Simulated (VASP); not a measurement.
# Al9C in VASP: relaxation of the atoms with PBEsol

Aim: the relaxation of the atoms of Al9C with PBEsol.

All numbers are computed with VASP 6.6.1; they aren't measurements. Logs are shortened: lines on timing, memory, paths and dates and some standing lists are left out, and cuts for length are marked.

## (1) The cell of the first run

The cell holds a slab with vacuum, 10 atoms: a = 2.836 Å, b = 2.836 Å, c = 34.138 Å, α = 90.00°, β = 90.00°, γ = 120.00°.

## (2) Relaxation of the atoms, PBEsol

The input, INCAR:

```
PREC = Accurate ; ENCUT = 520
EDIFF = 1E-7 ; ISMEAR = 0
SIGMA = 0.1 ; LREAL = F
LASPH = T ; NELM = 100
ALGO = Normal ; ISIF = 2
LWAVE = F ; LCHARG = F
LDIPOL = T ; IDIPOL = 3
DIPOL = 0.5 0.5 0.423 ; GGA = PS
IBRION = 2 ; NSW = 36
EDIFFG = -0.025
```

The input, KPOINTS:

```
Automatic mesh
0
Gamma
  12 12 1
```

The input, POSCAR:

```
Al9C
1.0
    2.8360890835      0.0000000000      0.0000000000
   -1.4180445418      2.4561251937      0.0000000000
    0.0000000000      0.0000000000     34.1378328992
Al C
9 1
Selective dynamics
Direct
    0.3333333333      0.6666666667      0.1171720540  F F F
    0.0000000000      0.0000000000      0.1854391542  F F F
    0.6666666667      0.3333333333      0.2537062546  F F F
    0.0000000000      0.0000000000      0.3219733548  F F F
    0.3333333333      0.6666666667      0.3896661170  F F F
    0.0000000000      0.0000000000      0.4573304552  F F F
    0.6666666667      0.3333333333      0.5260691483  F F F
    0.0000000000      0.0000000000      0.5941774963  F F F
    0.3333333333      0.6666666667      0.6631303447  F F F
    0.3333333333      0.6666666667      0.7211305115  F F T
```

Potentials or basis: VASP PAW PBE potentials, release 64 (Al, C).

Started as:

```console
$ cat potpaw_PBE.64/Al/POTCAR potpaw_PBE.64/C/POTCAR > POTCAR
$ mpirun -np 1 vasp_std > vasp.out
```

OUTCAR:

```text
PREC = Accurate
   ENCUT = 520
   EDIFF = 1E-7
   ISMEAR = 0
   LREAL = F
   LASPH = T
   NELM = 100
   ISIF = 2
   GGA = PS
   IBRION = 2
   NSW = 36
   EDIFFG = -0.025

 ion  position               nearest neighbor table
   1  0.333  0.667  0.117-   2 2.85   2 2.85   2 2.85
   2  0.000  0.000  0.185-   1 2.85   1 2.85   1 2.85   3 2.85   3 2.85   3 2.85
   3  0.667  0.333  0.254-   4 2.85   4 2.85   4 2.85   2 2.85   2 2.85   2 2.85
   4  0.000  0.000  0.322-   5 2.83   5 2.83   5 2.83   3 2.85   3 2.85   3 2.85
   5  0.333  0.667  0.390-   6 2.83   6 2.83   6 2.83   4 2.83   4 2.83   4 2.83
   6  0.000  0.000  0.457-   5 2.83   5 2.83   5 2.83   7 2.86   7 2.86   7 2.86
   7  0.667  0.333  0.526-   8 2.84   8 2.84   8 2.84   6 2.86   6 2.86   6 2.86
   8  0.000  0.000  0.594-   7 2.84   7 2.84   7 2.84   9 2.87   9 2.87   9 2.87
   9  0.333  0.667  0.663-  10 1.98   8 2.87   8 2.87   8 2.87
  10  0.333  0.667  0.721-   9 1.98

  LATTYP: Found a hexagonal cell.
 ALAT       =     2.8360890835
 C/A-ratio  =    12.0369395651

  Lattice vectors:

 A1 = (   2.8360890835,   0.0000000000,   0.0000000000)
 A2 = (  -1.4180445418,   2.4561251937,   0.0000000000)
 A3 = (   0.0000000000,   0.0000000000,  34.1378328992)

Analysis of symmetry for initial positions (statically):
=====================================================================
 Subroutine PRICEL returns:
 Original cell was already a primitive cell.

 Routine SETGRP: Setting up the symmetry group for a
 hexagonal supercell.

 Subroutine GETGRP returns: Found  6 space group operations
 (whereof  6 operations were pure point group operations)
 out of a pool of 24 trial point group operations.

The static configuration has the point symmetry C_3v.

Analysis of symmetry for dynamics (positions and initial velocities):
=====================================================================
 Subroutine PRICEL returns:
 Original cell was already a primitive cell.

 Routine SETGRP: Setting up the symmetry group for a
 hexagonal supercell.

 Subroutine GETGRP returns: Found  6 space group operations
 (whereof  6 operations were pure point group operations)
 out of a pool of 24 trial point group operations.

The dynamic configuration has the point symmetry C_3v.

Analysis of constrained symmetry for selective dynamics:
=====================================================================
 Subroutine PRICEL returns:
[... 132 lines left out ...]
   EMIN   =  10.00;   EMAX   =-10.00  energy-range for DOS
   EFERMI =   0.00;   METHOD = LEGACY
   ISMEAR =     0;   SIGMA  =   0.10  broadening in eV -4-tet -1-fermi 0-gaus
   EFERMI_NEDOS =   21; number of points for ismear=-14 and -15
   IALGO  =     38    algorithm
   IMIX   =      4    mixing-type and parameters
     AMIX     =   0.40;   BMIX     =  1.00
     AMIX_MAG =   1.60;   BMIX_MAG =  1.00
  volume/ion in A,a.u.               =      23.78       160.47
  Fermi-wavevector in a.u.,A,eV,Ry     =   0.830093  1.568648  9.375149  0.689054
  Thomas-Fermi vector in A             =   1.942751
   LORBIT       =      0    0 simple, 1 ext, 2 COOP (PROOUT), +10 PAW based schemes
   GGA     = PS    functional components
   LHFCALC =     F    Hartree Fock is set to
   AEXX    =    0.0000 exact exchange contribution
   IVDW    =     0    specifies the selected vdW correction
   LEPSILON=     F    determine dielectric tensor
   LRPA    =     F    only Hartree local field effects (RPA)
 conjugate gradient relaxation of ions
 non-spin polarized calculation
 Gauss-broadening in eV      SIGMA  =   0.10
  energy-cutoff  :      520.00
  volume of cell :      237.80
 maximum number of plane-waves:      6440
 NGX is ok and might be reduce to    24
   NGX = 11   NGY = 11   NGZ =127

--------------------------------------- Ionic step        1  -------------------------------------------

 number of electron      31.0000000 magnetization

 Free energy of the ion-electron system (eV)
  ---------------------------------------------------
  ext. energy  EPLUGINS =         0.00000000
  ---------------------------------------------------
  free energy    TOTEN  =       -40.55252784 eV

  energy without entropy =      -40.53215286  energy(sigma->0) =      -40.54234035

------------------------ aborting loop because EDIFF is reached ----------------------------------------

  FORCE on cell =-STRESS in cart. coord.  units (eV):
  Direction    XX          YY          ZZ          XY          YZ          ZX
  --------------------------------------------------------------------------------------
  -------------------------------------------------------------------------------------
  Total       -2.2720609     -2.2720609     -0.4380618      0.0000000      0.0000000      0.0000000
  in kB      -15.3082037    -15.3082037     -2.9514784      0.0000000      0.0000000      0.0000000
  external PRESSURE =     -11.1892952 kB  Pullay stress =       0.0000000 kB
[... 75 lines left out ...]
--------------------------------------- Ionic step        3  -------------------------------------------

 number of electron      31.0000000 magnetization

 dipolmoment           0.000000      0.000000      0.128147 electrons x Angstroem

 Free energy of the ion-electron system (eV)
  ---------------------------------------------------
  ext. energy  EPLUGINS =         0.00000000
  ---------------------------------------------------
  free energy    TOTEN  =       -40.55321939 eV

  energy without entropy =      -40.53287417  energy(sigma->0) =      -40.54304678

 E-fermi :   3.1142     XC(G=0):  -7.3168

 val. band max:        3.0732884184   @ k =   0.3333   0.1667   0.0000
 cond. band min:       3.1276586988   @ k =   0.2500   0.1667   0.0000
 fundamental gap:      0.0543702804
 Fermi energy:         3.1141671098

 k-point     1 :       0.0000    0.0000    0.0000
  band No.  band energies     occupation
      1      -8.2429      2.00000
      2      -8.0403      2.00000
      3      -7.7368      2.00000
      4      -7.3272      2.00000
      5      -6.7524      2.00000
      6      -6.0305      2.00000
[... 445 lines left out ...]
     20       2.6875      2.00000
     21       2.7944      1.99999

------------------------ aborting loop because EDIFF is reached ----------------------------------------

 vacuum level on the upper side and lower side of the slab       (xc-potential included)         1.628        -1.733

  FORCE on cell =-STRESS in cart. coord.  units (eV):
  Direction    XX          YY          ZZ          XY          YZ          ZX
  --------------------------------------------------------------------------------------
  -------------------------------------------------------------------------------------
  Total       -2.2925986     -2.2925986     -0.6729997      0.0000000      0.0000000      0.0000000
  in kB      -15.4465785    -15.4465785     -4.5343930      0.0000000      0.0000000      0.0000000
  external PRESSURE =     -11.8091834 kB  Pullay stress =       0.0000000 kB
[... 25 lines left out ...]
  FREE ENERGIE OF THE ION-ELECTRON SYSTEM (eV)
  ---------------------------------------------------
  free  energy   TOTEN  =       -40.5532193945 eV

  energy  without entropy=      -40.5328741715  energy(sigma->0) =      -40.54304678

 reached required accuracy - stopping structural energy minimisation

 vacuum level on the upper side and lower side of the slab        10.482         7.070
```

OSZICAR:

```text
N       E                     dE             d eps       ncg     rms          rms(c)
DAV:   1     0.811486479564E+02    0.81149E+02   -0.10603E+04   798   0.112E+03
DAV:   2    -0.316980850175E+02   -0.11285E+03   -0.10430E+03  1065   0.169E+02
DAV:   3    -0.406107791190E+02   -0.89127E+01   -0.85733E+01  1130   0.406E+01
[... 58 lines left out ...]
DAV:   5    -0.405532857575E+02    0.47514E-04   -0.14088E-03  1069   0.153E-01    0.389E-02
DAV:   6    -0.405532211682E+02    0.64589E-04   -0.78094E-04  1158   0.952E-02    0.945E-03
DAV:   7    -0.405532290364E+02   -0.78682E-05   -0.21308E-04  1077   0.523E-02    0.110E-02
DAV:   8    -0.405532189730E+02    0.10063E-04   -0.73451E-05  1046   0.309E-02    0.171E-03
DAV:   9    -0.405532193856E+02   -0.41254E-06   -0.36168E-06  1096   0.910E-03    0.123E-03
DAV:  10    -0.405532193945E+02   -0.89419E-08   -0.40102E-07   786   0.297E-03
   3 F= -.40553219E+02 E0= -.40543047E+02  d E =-.691551E-03
```

CONTCAR:

```text
Al9C
   1.00000000000000
     2.8360890835000001    0.0000000000000000    0.0000000000000000
    -1.4180445418000001    2.4561251937000002    0.0000000000000000
     0.0000000000000000    0.0000000000000000   34.1378328991999993
  Al              C
     9     1
Selective dynamics
Direct
     0.3333333332999970    0.6666666667000030    0.1171720540000010   F   F   F
     0.0000000000000000    0.0000000000000000    0.1854391541999973   F   F   F
     0.6666666667000030    0.3333333332999970    0.2537062545999973   F   F   F
     0.0000000000000000    0.0000000000000000    0.3219733548000008   F   F   F
     0.3333333332999970    0.6666666667000030    0.3896661169999973   F   F   F
     0.0000000000000000    0.0000000000000000    0.4573304552000010   F   F   F
     0.6666666667000030    0.3333333332999970    0.5260691483000031   F   F   F
     0.0000000000000000    0.0000000000000000    0.5941774962999986   F   F   F
     0.3333333332999970    0.6666666667000030    0.6631303447000008   F   F   F
     0.3333333332999970    0.6666666667000030    0.7214567278301374   F   F   T

  0.00000000E+00  0.00000000E+00  0.00000000E+00
  0.00000000E+00  0.00000000E+00  0.00000000E+00
  0.00000000E+00  0.00000000E+00  0.00000000E+00
  0.00000000E+00  0.00000000E+00  0.00000000E+00
  0.00000000E+00  0.00000000E+00  0.00000000E+00
  0.00000000E+00  0.00000000E+00  0.00000000E+00
  0.00000000E+00  0.00000000E+00  0.00000000E+00
  0.00000000E+00  0.00000000E+00  0.00000000E+00
  0.00000000E+00  0.00000000E+00  0.00000000E+00
  0.00000000E+00  0.00000000E+00  0.00000000E+00
```

Run time: 10 min. Hardware: 1 thread of Intel Xeon Platinum 8259CL at 2.50GHz (Skylake/Cascade Lake), shared host; peak memory 0.43 GiB.

Results:

```
Free energy               : -40.5532 eV
Energy gained by relaxing : 0.1 meV/atom
Ionic steps               : 3
```

Step by step:
| step | energy change (eV) | largest force on free atoms (eV/Å) | pressure (GPa) |
| --- | --- | --- | --- |
| 1 | 0.0000 | 0.1268 | -1.12 |
| 2 | -0.0006 | 0.0557 | -1.15 |
| 3 | -0.0007 | 0.0011 | -1.18 |

Final structure:
```
CELL_PARAMETERS angstrom
2.83609 0.00000 0.00000
-1.41804 2.45613 0.00000
0.00000 0.00000 34.13783
ATOMIC_POSITIONS crystal
Al 0.33333 0.66667 0.11717
Al 0.00000 0.00000 0.18544
Al 0.66667 0.33333 0.25371
Al 0.00000 0.00000 0.32197
Al 0.33333 0.66667 0.38967
Al 0.00000 0.00000 0.45733
Al 0.66667 0.33333 0.52607
Al 0.00000 0.00000 0.59418
Al 0.33333 0.66667 0.66313
C 0.33333 0.66667 0.72146
```

Levels at points of the mesh, in eV from the Fermi level:
```csv
k point,band 12,band 13,band 14,band 15,band 16,band 17,band 18,band 19
"(0.00, 0.00, 0.00)",-2.53,-1.29,0.04,1.50,2.96,3.38,3.38,4.10
"(0.50, 0.00, 0.00)",-2.90,-2.49,-2.23,-1.45,-1.28,-0.70,-0.30,0.18
```

Caveat: the highest band isn't always empty, so the run may have too few bands; the PAW data sets were made with another functional, which shifts forces and pressure a little.

Follow-up:

The output of the VASP run above holds a warning:

```
Your highest band is occupied at some k-points! Unless you are
performing a calculation for an insulator or semiconductor, without
unoccupied bands, you have included TOO FEW BANDS!! Please increase
the parameter NBANDS in file INCAR to ensure that the highest band
is unoccupied at all k-points. It is always recommended to include
a few unoccupied bands to accelerate the convergence of
molecular-dynamics runs (even for insulators or semiconductors),
since the presence of unoccupied bands improves wavefunction
prediction and helps to suppress 'band-crossings'.
```

With 21 bands the highest one wasn't always empty. A run without an empty band can't tell whether further states should be occupied, and if they should, its results are off.

So the calculation was run again with this line in the INCAR, all else as before:

```
NBANDS = 30
```

The warning no longer appears.

|  | first run | second run |
| --- | --- | --- |
| energy per atom, σ → 0 (eV) | -4.0543 | -4.0543 |
| pressure (GPa) | -1.18 | -1.18 |

Here the values hardly move, which could only be known by checking.

Both runs used VASP 6.6.1, the later one in a build with local bug fixes. The second took 7.5 min on one core of an Intel Xeon 6975P-C, on a shared host.
